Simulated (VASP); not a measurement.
Sr3O2:

```
CELL_PARAMETERS angstrom
4.23054 0.00000 0.00000
0.00000 4.23054 0.00000
0.00000 0.00000 4.23054
ATOMIC_POSITIONS crystal
Sr 0.00000 0.50000 0.50000
Sr 0.50000 0.00000 0.50000
Sr 0.50000 0.50000 0.00000
O 0.50000 0.50000 0.50000
O 0.00000 0.00000 0.00000
```

The cell was generated, and may not be a known phase.

- Program: VASP 6.6.1
- Task: relaxation of cell and atoms
- Functional: PBE
- Potentials or basis: VASP PAW PBE potentials, release 64 (Sr_sv, O_h)
- Cutoff: 1340 eV
- k mesh: 4 × 4 × 4
- Occupations: gaussian, width 0.1 eV
- Spin: no spin polarisation

At the start: pressure 53.9 GPa; volume 15.14 Å³/atom.

Task: Where does the relaxation end?

Result: Over 4 steps the energy falls by 1148.0 meV/atom and the volume is 25.62 Å³/atom (+69.2 %); space group Pm-3m (No. 221, to 0.1 Å) before and after.

The path:
```
step  energy change (eV)  largest force (eV/Å)  pressure (GPa)  volume (Å³)
   1              0.0000                0.0000           53.89        75.72
   2             -5.4975                0.0000           -3.86       146.37
   3             -5.7322                0.0000            0.85       124.81
   4             -5.7399                0.0000           -0.08       128.08
```

Final structure:
```
Sr O
1.0
     5.04068    0.00000    0.00000
     0.00000    5.04068    0.00000
     0.00000    0.00000    5.04068
Sr O
3 2
Direct
  0.00000 0.50000 0.50000
  0.50000 0.00000 0.50000
  0.50000 0.50000 0.00000
  0.50000 0.50000 0.50000
  0.00000 0.00000 0.00000
```

Caveat: the k points lie up to 0.31 Å⁻¹ apart in the final cell; the volume moved by over 15 % at a fixed basis, so the end points are rough; the highest band isn't always empty, so the run may have too few bands.

Time and hardware: the PBE cell relaxation behind this (5 atoms in its input) needed 7.5 min of wall time on one MPI rank of Intel Xeon Platinum 8259CL (Skylake/Cascade Lake). The command was `mpirun -np 1 vasp_std > vasp.out`. The host was shared with other jobs, which can slow a run.

A closer look at the VASP input:

The output of the VASP run above holds a warning:

```
Your highest band is occupied at some k-points! Unless you are
performing a calculation for an insulator or semiconductor, without
unoccupied bands, you have included TOO FEW BANDS!! Please increase
the parameter NBANDS in file INCAR to ensure that the highest band
is unoccupied at all k-points. It is always recommended to include
a few unoccupied bands to accelerate the convergence of
molecular-dynamics runs (even for insulators or semiconductors),
since the presence of unoccupied bands improves wavefunction
prediction and helps to suppress 'band-crossings'.
```

With 25 bands the highest one wasn't always empty. A run without an empty band can't tell whether further states should be occupied, and if they should, its results are off.

The run was repeated with this line in the INCAR, all else as before:

```
NBANDS = 35
```

The warning no longer appears.

|  | first run | second run |
| --- | --- | --- |
| relaxed volume per atom (Å³) | 25.62 | 25.56 |
| relaxed length of the first cell vector (Å) | 5.041 | 5.037 |

Here the values hardly move, which could only be known by checking.

Both runs used VASP 6.6.1, the later one in a build with local bug fixes. The second took 7.3 min on one core of an Intel Xeon Platinum 8259CL, on a shared host.
